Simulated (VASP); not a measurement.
## GaAs: G0W0 quasiparticle levels with PBE

GaAs:

```
CELL_PARAMETERS angstrom
0.00000 2.82685 2.82685
2.82685 0.00000 2.82685
2.82685 2.82685 0.00000
ATOMIC_POSITIONS crystal
As 0.75000 0.75000 0.75000
Ga 0.00000 0.00000 0.00000
```

| Item | Value |
| --- | --- |
| Program | VASP 6.6.1 |
| Task | G0W0 quasiparticle levels |
| Functional | PBE |
| Potentials or basis | VASP PAW PBE potentials, release 64 (As_GW, Ga_d_GW) |
| Cutoff | 500 eV |
| k mesh | 4 × 4 × 4 |
| Occupations | gaussian, width 0.01 eV |
| Spin | no spin polarisation |
| GW scheme | G0W0 |
| GW iterations | 1 |
| Cutoff of the response function | 200 |
| Frequency points | 50 |
| Empty bands | 290 |
| Further INCAR settings | ALGO = EVGW0; EDIFF = 1e-08; NBANDS = 299 |

```
Band gap on the k mesh, mean-field level : 0.50 eV, direct
Quasiparticle gap                        : 1.37 eV
Least direct quasiparticle gap           : 1.37 eV
```

Mean-field levels at points of the mesh, in eV from the valence-band top:
```
           k point  band 7  band 8  band 9  band 10  band 11  band 12
(0.00, 0.00, 0.00)    0.00    0.00    0.00     0.50     3.70     3.70
(0.50, 0.00, 0.00)   -6.66   -1.15   -1.15     0.98     4.60     4.60
(0.50, 0.50, 0.00)   -6.84   -2.69   -2.69     1.44     1.64    10.14
```

It took 2.7 min on 4 MPI ranks on Intel(R) Xeon(R) Platinum 8488C (Sapphire Rapids) (shared host), peak memory 0.64 GiB a rank.

Caveat: the k mesh is coarse (spacing up to 0.48 Å⁻¹), so the values aren't converged; screening cutoff and mesh are small and nothing is extrapolated, so the quasiparticle values aren't converged. A k mesh can miss the band edges.

Refining the calculation:

The output of the VASP run above holds a warning:

```
Automatic setting of frequency mesh for GW failed. Frequency mesh
properly not suitable for determining QP energies. Consider
increasing number of kpoints.
```

The frequency grid, with NOMEGA = 50 and OMEGAMAX left to VASP, is too coarse for a Kohn–Sham gap of 0.50 eV. The warning speaks of k-points, but it appears when OMEGAMAX/NOMEGA is more than about half the Kohn–Sham gap, and a denser frequency grid ends it on the same k mesh.

So the calculation was run again with these lines in the INCAR, and nothing else changed:

```
NOMEGA = 144
OMEGAMAX = 30
```

The warning no longer appears. A third run, with NOMEGA = 240, tests whether that is enough.

|  | first run | second run | third run |
| --- | --- | --- | --- |
| quasiparticle gap (eV) | 1.37 | 1.35 | 1.34 |

Here the coarse grid did little harm: the three gaps lie within 0.03 eV. That could only be known by checking. The k mesh, the bands and the response cutoff are unchanged, so this says nothing about their convergence.

All runs used VASP 6.6.1, the later ones in a build with local bug fixes that don't change this comparison. The second took 5.1 min on one core of an Intel Xeon 6975P-C, on a shared host.

Launch command:

```sh
cat potpaw_PBE.64/As_GW/POTCAR potpaw_PBE.64/Ga_d_GW/POTCAR > POTCAR
cp INCAR.step1 INCAR
mpirun -np 4 vasp_std > vasp.out
cp INCAR.step2 INCAR
mpirun -np 4 vasp_std > vasp.out
cp INCAR.step3 INCAR
mpirun -np 4 vasp_std > vasp.out
```
